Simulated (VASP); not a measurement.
# AlC6 (Pm-3m) in VASP: a series of runs, part 2 of 2

VASP 6.6.1. The steps go on from the part before.

### 5 Single point, PBE (species swapped into the SiB6 type (Pm-3m, No. 221))

Input file INCAR:

```
  ALGO = Normal
  EDIFF = 1E-7
  ENCUT = 520
  GGA = PE
  ISIF = 2
  ISMEAR = 0
  LASPH = True
  LCHARG = False
  LREAL = False
  LWAVE = False
  NBANDS = 22
  NELM = 100
  PREC = Accurate
  SIGMA = 0.1
```

Input file KPOINTS:

```
k-points
0
Gamma
  4 4 4
```

Input file POSCAR:

```
AlC6
1.0
    3.8996708000      0.0000000000      0.0000000000
    0.0000000000      3.8996708000      0.0000000000
    0.0000000000      0.0000000000      3.8996708000
Al C
1 6
Direct
    0.0000000000      0.0000000000      0.0000000000
    0.1729341441      0.5000000000      0.5000000000
    0.5000000000      0.1729341441      0.5000000000
    0.8270658559      0.5000000000      0.5000000000
    0.5000000000      0.8270658559      0.5000000000
    0.5000000000      0.5000000000      0.1729341441
    0.5000000000      0.5000000000      0.8270658559
```

On the command line:

```
> cat potpaw_PBE.64/Al/POTCAR potpaw_PBE.64/C/POTCAR > POTCAR
> mpirun -np 1 vasp_std > vasp.out
```

Wall time 8.1 s (1 thread of Intel Xeon 6975P-C (Granite Rapids), shared host); peak memory 0.16 GiB.

The run converged. Its results:

```
Free energy            : -42.0429 eV
Pressure               : -0.3 GPa
Largest force          : 0.035 eV/Å
Band gap on the k mesh : none (metal or under the smearing width)
```

Forces on the atoms (eV/Å):
```
Al   0.000  0.000  0.000
C    0.035  0.000  0.000
C    0.000  0.035  0.000
C   -0.035  0.000  0.000
C    0.000 -0.035  0.000
C    0.000  0.000  0.035
C    0.000  0.000 -0.035
```

Levels at points of the mesh, in eV from the Fermi level:
```
           k point  band 11  band 12  band 13  band 14  band 15  band 16
(0.00, 0.00, 0.00)    -3.73    -3.49    -3.49    -3.49    -0.55    -0.55
(0.50, 0.00, 0.00)    -3.85    -3.81    -1.89    -1.89     0.83     1.18
(0.50, 0.50, 0.00)    -2.80    -2.80    -1.41     0.28     0.52     2.06
(0.50, 0.50, 0.50)    -4.01     0.38     0.38     0.38     0.72     0.72
```

Caveat: the k mesh is coarse (spacing up to 0.40 Å⁻¹), so the values aren't converged.

### 6 Relaxation of cell and atoms, PBE (species swapped into the SiB6 type (Pm-3m, No. 221))

Input file INCAR:

```
ALGO     = Fast           # electronic algorithm
EDIFF    = 1E-6           # SCF threshold, eV
EDIFFG   = -0.04          # ionic threshold
ENCUT    = 600            # plane-wave cutoff, eV
GGA      = PE             # functional
IBRION   = 2              # ionic algorithm
ISIF     = 3              # what is computed and relaxed
ISMEAR   = 0              # smearing method
LASPH    = True           # aspherical terms in the spheres
LCHARG   = False          # write CHGCAR
LREAL    = False          # projectors in reciprocal space
LWAVE    = False          # write WAVECAR
NELM     = 100            # most SCF steps
NSW      = 90             # ionic steps
PREC     = Accurate       # precision mode
SIGMA    = 0.1            # smearing width, eV
```

KPOINTS is that of step 5.

Input file POSCAR:

```
AlC6
1.0
    4.7317923700      0.0000000000      0.0000000000
    0.0000000000      4.7317923700      0.0000000000
    0.0000000000      0.0000000000      4.7317923700
Al C
1 6
Direct
    0.0000000000      0.0000000000      0.0000000000
    0.2099999900      0.5000000000      0.5000000000
    0.5000000000      0.2099999900      0.5000000000
    0.7900000100      0.5000000000      0.5000000000
    0.5000000000      0.7900000100      0.5000000000
    0.5000000000      0.5000000000      0.2099999900
    0.5000000000      0.5000000000      0.7900000100
```

Potentials or basis: VASP PAW PBE potentials, release 64 (Al, C).

On the command line:

```
> cat potpaw_PBE.64/Al/POTCAR potpaw_PBE.64/C/POTCAR > POTCAR
> mpirun -np 1 vasp_std > vasp.out
```

OUTCAR:

```text
EDIFF = 1E-6
   EDIFFG = -0.04
   ENCUT = 600
   GGA = PE
   IBRION = 2
   ISIF = 3
   ISMEAR = 0
   LASPH = True
   LREAL = False
   NELM = 100
   NSW = 90
   PREC = Accurate

 ion  position               nearest neighbor table
   1  0.000  0.000  0.000-
   2  0.210  0.500  0.500-   3 1.94   5 1.94   6 1.94   7 1.94   4 1.99
   3  0.500  0.210  0.500-   2 1.94   4 1.94   6 1.94   7 1.94   5 1.99
   4  0.790  0.500  0.500-   3 1.94   5 1.94   6 1.94   7 1.94   2 1.99
   5  0.500  0.790  0.500-   2 1.94   4 1.94   6 1.94   7 1.94   3 1.99
   6  0.500  0.500  0.210-   2 1.94   3 1.94   4 1.94   5 1.94   7 1.99
   7  0.500  0.500  0.790-   2 1.94   3 1.94   4 1.94   5 1.94   6 1.99

  LATTYP: Found a simple cubic cell.
 ALAT       =     4.7317923700

  Lattice vectors:

 A1 = (   4.7317923700,   0.0000000000,   0.0000000000)
 A2 = (   0.0000000000,   4.7317923700,   0.0000000000)
 A3 = (   0.0000000000,   0.0000000000,   4.7317923700)

Analysis of symmetry for initial positions (statically):
=====================================================================
 Subroutine PRICEL returns:
 Original cell was already a primitive cell.

 Routine SETGRP: Setting up the symmetry group for a
 simple cubic supercell.

 Subroutine GETGRP returns: Found 48 space group operations
 (whereof 48 operations were pure point group operations)
 out of a pool of 48 trial point group operations.

The static configuration has the point symmetry O_h .

Analysis of symmetry for dynamics (positions and initial velocities):
=====================================================================
 Subroutine PRICEL returns:
 Original cell was already a primitive cell.

 Routine SETGRP: Setting up the symmetry group for a
 simple cubic supercell.

 Subroutine GETGRP returns: Found 48 space group operations
 (whereof 48 operations were pure point group operations)
 out of a pool of 48 trial point group operations.

The dynamic configuration has the point symmetry O_h .

 Subroutine INISYM returns: Found 48 space group operations
 (whereof 48 operations are pure point group operations),
 and found     1 'primitive' translations

[... 96 lines left out ...]
   ISYM   =      2    0-nonsym 1-usesym 2-fastsym
   POTIM  = 0.5000    time-step for ionic-motion
   TEBEG  =    0.0;   TEEND  =   0.0 temperature during run
   PSTRESS=    0.0 pullay stress
   NELECT =      27.0000    total number of electrons
   NUPDOWN=      -1.0000    fix difference up-down
   EMIN   =  10.00;   EMAX   =-10.00  energy-range for DOS
   EFERMI =   0.00;   METHOD = LEGACY
   ISMEAR =     0;   SIGMA  =   0.10  broadening in eV -4-tet -1-fermi 0-gaus
   EFERMI_NEDOS =   21; number of points for ismear=-14 and -15
   IALGO  =     68    algorithm
   IMIX   =      4    mixing-type and parameters
     AMIX     =   0.40;   BMIX     =  1.00
     AMIX_MAG =   1.60;   BMIX_MAG =  1.00
  volume/ion in A,a.u.               =      15.13       102.14
  Fermi-wavevector in a.u.,A,eV,Ry     =   1.037936  1.961414 14.657696  1.077310
  Thomas-Fermi vector in A             =   2.172397
   LORBIT       =      0    0 simple, 1 ext, 2 COOP (PROOUT), +10 PAW based schemes
   GGA     = PE    functional components
   LHFCALC =     F    Hartree Fock is set to
   AEXX    =    0.0000 exact exchange contribution
   IVDW    =     0    specifies the selected vdW correction
   LEPSILON=     F    determine dielectric tensor
   LRPA    =     F    only Hartree local field effects (RPA)
 conjugate gradient relaxation of ions
 non-spin polarized calculation
 RMM-DIIS sequential band-by-band and
 Gauss-broadening in eV      SIGMA  =   0.10
  energy-cutoff  :      600.00
  volume of cell :      105.94
 maximum number of plane-waves:      3575
 NGX is ok and might be reduce to    40
   NGX = 19   NGY = 19   NGZ = 19

--------------------------------------- Ionic step        1  -------------------------------------------

 number of electron      27.0000000 magnetization

 Free energy of the ion-electron system (eV)
  ---------------------------------------------------
  ext. energy  EPLUGINS =         0.00000000
  ---------------------------------------------------
  free energy    TOTEN  =       -35.27979207 eV

  energy without entropy =      -35.25803685  energy(sigma->0) =      -35.26891446

 E-fermi :   3.0405     XC(G=0):  -8.9812

 val. band max:        2.9869896686   @ k =   0.2500   0.2500   0.0000
 cond. band min:       3.0757502373   @ k =   0.2500   0.0000   0.0000
 fundamental gap:      0.0887605687
 Fermi energy:         3.0405479971
[... 719 lines left out ...]
      4      -7.1375      2.00000
      5      -0.6902      2.00000
      6      -0.6902      2.00000
[... 9 lines left out ...]
     16      14.4022      0.00000
     17      14.4060      0.00000

[... ionic steps 4 to 17 ...]

--------------------------------------- Ionic step       18  -------------------------------------------

 number of electron      27.0000002 magnetization

------------------------ aborting loop because EDIFF is reached ----------------------------------------
[... 77 lines left out ...]
--------------------------------------- Ionic step       20  -------------------------------------------

 number of electron      27.0000002 magnetization

 Free energy of the ion-electron system (eV)
  ---------------------------------------------------
  ext. energy  EPLUGINS =         0.00000000
  ---------------------------------------------------
  free energy    TOTEN  =       -42.11302982 eV

  energy without entropy =      -42.10871091  energy(sigma->0) =      -42.11087036

 E-fermi :   9.0233     XC(G=0): -11.5737

 val. band max:        8.4748123220   @ k =   0.0000   0.0000   0.0000
 cond. band min:       9.1254945172   @ k =   0.5000   0.2500   0.2500
 fundamental gap:      0.6506821953
 Fermi energy:         9.0232668104
[... 232 lines left out ...]
  FREE ENERGIE OF THE ION-ELECTRON SYSTEM (eV)
  ---------------------------------------------------
  free  energy   TOTEN  =       -42.1130298216 eV

  energy  without entropy=      -42.1087109073  energy(sigma->0) =      -42.11087036

 reached required accuracy - stopping structural energy minimisation
```

OSZICAR:

```text
N       E                     dE             d eps       ncg     rms          rms(c)
DAV:   1     0.106259839051E+03    0.10626E+03   -0.12428E+04   340   0.146E+03
DAV:   2    -0.251145519097E+02   -0.13137E+03   -0.12947E+03   448   0.231E+02
DAV:   3    -0.356911204933E+02   -0.10577E+02   -0.10458E+02   437   0.680E+01
[... 212 lines left out ...]
DAV:   1    -0.421132058081E+02   -0.67323E-03   -0.18999E-02   393   0.110E+00    0.745E-02
RMM:   2    -0.421130610624E+02    0.14475E-03   -0.56562E-04   345   0.185E-01    0.400E-02
RMM:   3    -0.421130281205E+02    0.32942E-04   -0.35822E-04   349   0.119E-01    0.539E-03
RMM:   4    -0.421130290745E+02   -0.95399E-06   -0.40649E-05   347   0.465E-02    0.380E-03
RMM:   5    -0.421130298216E+02   -0.74705E-06   -0.93221E-06   298   0.194E-02
  20 F= -.42113030E+02 E0= -.42110870E+02  d E =-.762270E-03
```

Run time: 2.8 min. Hardware: 1 thread of Intel Xeon 6975P-C (Granite Rapids), shared host; peak memory 0.25 GiB.

What came out:

| Property | Result |
| --- | --- |
| Free energy | -42.1130 eV |
| Relaxed volume | 8.44 Å³/atom |
| Relaxed cell | a = 3.894 Å, b = 3.894 Å, c = 3.894 Å, α = 90.00°, β = 90.00°, γ = 90.00° |
| Space group after relaxing (to 0.05 Å) | Pm-3m (No. 221) |
| Energy gained by relaxing | 976.2 meV/atom |
| Ionic steps | 20 |
| Pressure after relaxing | 0.3 GPa |
| Largest force after relaxing | 0.014 eV/Å |

Forces in eV/Å, atoms in the order of the input:
```
Al   0.000  0.000  0.000
C   -0.014  0.000  0.000
C    0.000 -0.014  0.000
C    0.014  0.000  0.000
C    0.000  0.014  0.000
C    0.000  0.000 -0.014
C    0.000  0.000  0.014
```

The path:
```
step  energy change (eV)  largest force (eV/Å)  pressure (GPa)  volume (Å³)
   1              0.0000                1.2829          -16.94       105.94
   2             -1.9368                1.3311          -10.21        83.25
   3             -2.0301                2.9313           -5.55        77.46
   4             -3.0502                4.4336            6.30        63.34
   5             -1.6658                5.3508          117.24        42.93
   6             -2.9302                5.7787           14.87        59.41
   7             -3.2988                8.7530           41.81        50.73
   8             -3.6388                8.0902           48.65        49.46
   9             -3.8695                5.5639           66.54        47.11
  10             -4.1844                5.2123           61.26        47.63
  11             -4.9999                4.1990           46.96        49.24
  12             -6.1180                2.5438           24.59        52.57
  13             -6.8288                0.2463           -2.19        59.66
  14             -6.8296                0.3076           -1.54        59.39
  15             -6.8288                0.3694           -0.88        59.13
  16             -6.8315                0.2218           -0.13        59.01
  17             -6.8325                0.0736            0.63        58.89
  18             -6.8325                0.0655            0.67        58.88
  19             -6.8327                0.0528            0.57        58.92
  20             -6.8332                0.0142            0.25        59.06
```

Final structure:
```xyz
7
Lattice="3.8943 0.0000 0.0000 0.0000 3.8943 0.0000 0.0000 0.0000 3.8943" Properties=species:S:1:pos:R:3 pbc="T T T"
Al    0.0000    0.0000    0.0000
C     0.6746    1.9471    1.9471
C     1.9471    0.6746    1.9471
C     3.2197    1.9471    1.9471
C     1.9471    3.2197    1.9471
C     1.9471    1.9471    0.6746
C     1.9471    1.9471    3.2197
```

Caveat: the volume moved by over 15 % at a fixed basis, so the end points are rough; the bands computed are all filled at some k points, so no gap is given.

### 7 The runs side by side

```csv
task,cell,k mesh,cutoff (eV),mesh quality,gap on the mesh (eV),pressure (GPa),relaxed volume (Å³/atom),largest force (eV/Å)
single point,"species swapped into the SiB6 type (Pm-3m, No. 221)",10 × 10 × 10,520,not flagged,none,0.0,-,0.03
relaxation of cell and atoms,"relaxed from: species swapped into the SiB6 type (Pm-3m, No. 221)",10 × 10 × 10,600,not flagged,-,0.0,8.35,0.01
single point,"species swapped into the SiB6 type (Pm-3m, No. 221)",4 × 4 × 4,520,not flagged,none,-16.8,-,1.28
single point,"species swapped into the SiB6 type (Pm-3m, No. 221)",4 × 4 × 4,520,coarse,none,-0.3,-,0.03
relaxation of cell and atoms,"relaxed from: species swapped into the SiB6 type (Pm-3m, No. 221)",4 × 4 × 4,600,not flagged,-,0.3,8.44,0.01
```

Alike in all rows: level PBE; potentials or basis VASP PAW PBE potentials, release 64 (Al, C); no spin polarisation; smearing gaussian 0.1 eV.

Caveats: some runs use coarse meshes; the bands computed are all filled at some k points, so no gap is given (some runs); so large a pressure means that the cell lies far from this level's equilibrium, or that cutoff or potentials fall short (some runs); forces of over 1 eV/Å show positions far from the minimum, so gaps and moduli don't describe the material at rest (some runs); the volume moved by over 15 % at a fixed basis, so the end points are rough (some runs).

Absolute energies hang on the potentials; compare differences alone.

Checking the settings:

There is a warning in the output of one of the VASP runs behind these results (AlC6, PBE, 4×4×4 mesh):

```
Your highest band is occupied at some k-points! Unless you are
performing a calculation for an insulator or semiconductor, without
unoccupied bands, you have included TOO FEW BANDS!! Please increase
the parameter NBANDS in file INCAR to ensure that the highest band
is unoccupied at all k-points. It is always recommended to include
a few unoccupied bands to accelerate the convergence of
molecular-dynamics runs (even for insulators or semiconductors),
since the presence of unoccupied bands improves wavefunction
prediction and helps to suppress 'band-crossings'.
```

With 17 bands the highest one wasn't always empty. A run without an empty band can't tell whether further states should be occupied, and if they should, its results are off.

So the calculation was run again with this line in the INCAR, all else as before:

```
NBANDS = 24
```

The warning no longer appears.

|  | first run | second run |
| --- | --- | --- |
| energy per atom, σ → 0 (eV) | -6.0158 | -6.0158 |
| relaxed volume per atom (Å³) | 8.44 | 8.46 |
| relaxed length of the first cell vector (Å) | 3.894 | 3.897 |

Here the values hardly move, which could only be known by checking.

Both runs used VASP 6.6.1, the later one in a build with local bug fixes. The second took 249 s on one core of an Intel Xeon 6975P-C, on a shared host.
